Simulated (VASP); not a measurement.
Runs of VASP 6.6.1 on B5C. The structure is that of space group P6/mmm (No. 191), or close to it. The cells are those of the table. The cell was generated, and may not be a known phase.

```tsv
task	spin	cell	k mesh	cutoff (eV)	gap on the mesh (eV)	pressure (GPa)	moment (μB)	relaxed volume (Å³/atom)
single point	off	a = 4.207, b = 4.207, c = 3.520 Å, angles 90.0, 90.0, 120.0°, 6 atoms	6 × 6 × 6	520	none	-36.2	-	-
single point	collinear	a = 4.102, b = 4.102, c = 2.859 Å, angles 90.0, 90.0, 120.0°, 6 atoms	6 × 6 × 6	520	none	-0.3	0.00	-
relaxation of cell and atoms	off	relaxed from a = 4.102, b = 4.102, c = 2.859 Å, angles 90.0, 90.0, 120.0°, 6 atoms	12 × 12 × 14	600	-	0.1	-	(a)
relaxation of cell and atoms	off	relaxed from a = 4.207, b = 4.207, c = 3.520 Å, angles 90.0, 90.0, 120.0°, 6 atoms	6 × 6 × 6	600	-	0.0	-	6.92
single point	off	a = 4.102, b = 4.102, c = 2.859 Å, angles 90.0, 90.0, 120.0°, 6 atoms	6 × 6 × 6	520	none	-0.3	-	-
single point	off	a = 4.091, b = 4.091, c = 2.868 Å, angles 90.0, 90.0, 120.0°, 6 atoms	12 × 12 × 14	520	none	-0.1	-	-
single point	collinear	a = 4.207, b = 4.207, c = 3.520 Å, angles 90.0, 90.0, 120.0°, 6 atoms	6 × 6 × 6	520	none	-36.2	0.00	-
```

Alike in all rows: level PBE; potentials or basis VASP PAW PBE potentials, release 64 (B, C); smearing gaussian 0.1 eV.

Question: Fill in the values left out.

Answer: (a) 6.91.

Caveats: some runs use coarse meshes; the stress differs along the axes, from -45 to -32 GPa (at least some runs); the highest band isn't always empty, so the run may have too few bands (at least some runs); the volume moved by over 15 % at a fixed basis, so the end points are rough (at least some runs).

A gap of «none» marks levels without a gap at the run's occupations.

Wall times with 6 atoms in the input: PBE single point (5 runs), 28 s to 2.3 min each; PBE cell relaxation (2 runs), 5 to 5.1 min each. They ran on one MPI rank of Intel Xeon 8259CL. Launch command: `mpirun -np 1 vasp_std > vasp.out`. The times give a sense of scale, and aren't a controlled comparison. The hosts were shared with other jobs.

Checking the settings:

The output of some of the VASP runs behind these results holds a warning:

```
Your highest band is occupied at some k-points! Unless you are
performing a calculation for an insulator or semiconductor, without
unoccupied bands, you have included TOO FEW BANDS!! Please increase
the parameter NBANDS in file INCAR to ensure that the highest band
is unoccupied at all k-points. It is always recommended to include
a few unoccupied bands to accelerate the convergence of
molecular-dynamics runs (even for insulators or semiconductors),
since the presence of unoccupied bands improves wavefunction
prediction and helps to suppress 'band-crossings'.
```

With so few bands the highest one wasn't always empty. A run without an empty band can't tell whether further states should be occupied, and if they should, its results are off.

The runs in the next table were repeated with the change shown and all else as before. The warning no longer appears. No other runs are compared here.

| run | change | quantity | first run | second run |
| --- | --- | --- | --- | --- |
| B5C, PBE, 6×6×6 mesh | NBANDS default → 19 | relaxed volume per atom (Å³) | 6.92 | 6.93 |
| B5C, PBE, 12×12×14 mesh | NBANDS default → 19 | relaxed volume per atom (Å³) | 6.91 | 6.92 |

The values in the table hardly move, which could only be known by checking.

All runs used VASP 6.6.1, the later ones in a build with local bug fixes. The second runs took 103 s to 282 s each on one core of an Intel Xeon, on a shared host.
